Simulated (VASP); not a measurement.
## CaSe: G0W0 quasiparticle levels with PBE

Crystal: CaSe.

```
Ca Se
1.0
     3.63478    0.00000    0.00000
     0.00000    3.63478    0.00000
     0.00000    0.00000    3.63478
Ca Se
1 1
Direct
  0.00000 0.00000 0.00000
  0.50000 0.50000 0.50000
```

```yaml
Program: VASP 6.6.1
Task: G0W0 quasiparticle levels
Functional: PBE
Potentials_or_basis: VASP PAW PBE potentials, release 64 (Ca_sv_GW, Se_GW)
Cutoff: 500 eV
k_mesh: 4 × 4 × 4
Occupations: gaussian, width 0.01 eV
Spin: no spin polarisation
Dipole_correction: no
GW_scheme: G0W0
GW_iterations: 1
Cutoff_of_the_response_function: 180
Frequency_points: 48
Empty_bands: 263
Further_INCAR_settings: ALGO = EVGW0; EDIFF = 1e-08; NBANDS = 271
```

```json
{"Band gap on the k mesh, mean-field level": "0.74 eV, direct", "Quasiparticle gap": "2.10 eV", "Least direct quasiparticle gap": "2.10 eV"}
```

Mean-field levels at points of the mesh, in eV from the valence-band top:
```csv
k point,band 6,band 7,band 8,band 9,band 10,band 11
"(0.00, 0.00, 0.00)",-0.87,-0.87,-0.87,1.06,1.06,2.06
"(0.50, 0.00, 0.00)",-4.92,-1.05,-1.05,1.98,4.58,4.59
"(0.50, 0.50, 0.00)",-3.57,-3.57,0.00,0.74,2.90,3.13
"(0.50, 0.50, 0.50)",-3.71,-3.71,-3.71,3.81,3.81,3.81
```

Run time: 12 min on 1 thread of Intel Xeon 8259CL, with other jobs on the host, peak memory 0.64 GiB.

Caveat: the k points lie up to 0.43 Å⁻¹ apart; screening cutoff and mesh are small and nothing is extrapolated, so the quasiparticle values aren't converged. A k mesh can miss the band edges.

Checking the settings:

There is a warning in the output of the VASP run above:

```
Automatic setting of frequency mesh for GW failed. Frequency mesh
properly not suitable for determining QP energies. Consider
increasing number of kpoints.
```

The frequency grid, with NOMEGA = 48 and OMEGAMAX left to VASP, is too coarse for a Kohn–Sham gap of 0.74 eV. The warning speaks of k-points, but it appears when OMEGAMAX/NOMEGA is more than about half the Kohn–Sham gap, and a denser frequency grid ends it on the same k mesh.

So the calculation was run again with these lines in the INCAR, all else as before:

```
NOMEGA = 96
OMEGAMAX = 30
```

The warning no longer appears. A third run, with NOMEGA = 192, tests whether that is enough.

|  | first run | second run | third run |
| --- | --- | --- | --- |
| quasiparticle gap (eV) | 2.10 | 2.02 | 2.00 |

The coarse grid made the gap 0.08 eV wider than the second run's. Refining further moves it by only 0.02 eV, so about 2.00 eV is the value to keep from these settings. The k mesh, the bands and the response cutoff are unchanged, so this says nothing about their convergence.

All runs used VASP 6.6.1, the later ones in a build with local bug fixes that don't change this comparison. The second took 12 min on one core of an Intel Xeon Platinum 8375C, on a shared host.

The run was launched with:

```sh
cat potpaw_PBE.64/Ca_sv_GW/POTCAR potpaw_PBE.64/Se_GW/POTCAR > POTCAR
cp INCAR.step1 INCAR
mpirun -np 1 vasp_std > vasp.out
cp INCAR.step2 INCAR
mpirun -np 1 vasp_std > vasp.out
cp INCAR.step3 INCAR
mpirun -np 1 vasp_std > vasp.out
```
